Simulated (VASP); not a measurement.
The system is GaSb5.

```
CELL_PARAMETERS angstrom
3.64498 0.00000 0.00000
-1.82249 3.15664 0.00000
0.00000 0.00000 18.41913
ATOMIC_POSITIONS crystal
Ga 0.00000 0.00000 0.00000
Sb 0.66667 0.33333 0.83495
Sb 0.00000 0.00000 0.66732
Sb 0.66667 0.33333 0.50000
Sb 0.00000 0.00000 0.33268
Sb 0.66667 0.33333 0.16505
```

The cell was generated, and may not be a known phase.

```yaml
Program: VASP 6.6.1
Task: relaxation of cell and atoms
Functional: PBE
Potentials_or_basis: VASP PAW PBE potentials, release 64 (Ga_d, Sb)
Cutoff: 600 eV
k_mesh: 6 × 6 × 1
Occupations: gaussian, width 0.1 eV
Spin: no spin polarisation
```

At the start: pressure -8.4 GPa; volume 35.32 Å³/atom.

Q: How do energy, volume and symmetry change on relaxing?

A: Over 8 steps the energy falls by 303.9 meV/atom and the volume is 26.48 Å³/atom (-25.0 %); space group P-6m2 (No. 187, to 0.1 Å) before and after.

The path:
```csv
step,energy change (eV),largest force (eV/Å),pressure (GPa),volume (Å³)
1,0.0000,0.1433,-8.43,211.93
2,-1.7951,0.1037,-0.03,159.89
3,-1.7952,0.1025,-0.08,160.04
4,-1.8073,0.1525,0.03,159.28
5,-1.8078,0.1446,0.00,159.40
6,-1.8101,0.1336,0.00,159.35
7,-1.8162,0.1008,-0.02,159.20
8,-1.8236,0.0349,-0.03,158.90
```

Final structure:
```
CELL_PARAMETERS angstrom
3.31560 0.00000 0.00000
-1.65780 2.87140 0.00000
0.00000 0.00000 16.69013
ATOMIC_POSITIONS crystal
Ga 0.00000 0.00000 0.00000
Sb 0.66667 0.33333 0.83910
Sb 0.00000 0.00000 0.66948
Sb 0.66667 0.33333 0.50000
Sb 0.00000 0.00000 0.33052
Sb 0.66667 0.33333 0.16090
```

Caveat: the volume moved by over 15 % at a fixed basis, so the end points are rough; the highest band isn't always empty, so the run may have too few bands.

Cost: the PBE cell relaxation behind this (6 atoms in its input) needed 6.7 min of wall time on one MPI rank of Intel Xeon Platinum 8488C (Sapphire Rapids). Launch command: `mpirun -np 1 vasp_std > vasp.out`. The host was shared, so the time is rough.

Refining the calculation:

There is a warning in the output of the VASP run above:

```
Your highest band is occupied at some k-points! Unless you are
performing a calculation for an insulator or semiconductor, without
unoccupied bands, you have included TOO FEW BANDS!! Please increase
the parameter NBANDS in file INCAR to ensure that the highest band
is unoccupied at all k-points. It is always recommended to include
a few unoccupied bands to accelerate the convergence of
molecular-dynamics runs (even for insulators or semiconductors),
since the presence of unoccupied bands improves wavefunction
prediction and helps to suppress 'band-crossings'.
```

With 23 bands the highest one wasn't always empty. A run without an empty band can't tell whether further states should be occupied, and if they should, its results are off.

The run was repeated with this line in the INCAR, and nothing else changed:

```
NBANDS = 33
```

The warning no longer appears.

|  | first run | second run |
| --- | --- | --- |
| energy per atom, σ → 0 (eV) | -3.7145 | -3.7179 |
| relaxed volume per atom (Å³) | 26.48 | 26.41 |
| relaxed length of the first cell vector (Å) | 3.316 | 3.312 |
| relaxed length of the third cell vector (Å) | 16.690 | 16.677 |

With the change the energy per atom falls by 0.0034 eV. As far as this setting goes, the second run's values are the better ones. But the second run ends far from its input cell, whose plane waves it kept, so it should be relaxed again from there. The other settings and the input cell are as before, and weren't tested.

Both runs used VASP 6.6.1, the later one in a build with local bug fixes that don't change this comparison. The second took 7.2 min on one core of an Intel Xeon 6975P-C, on a shared host.
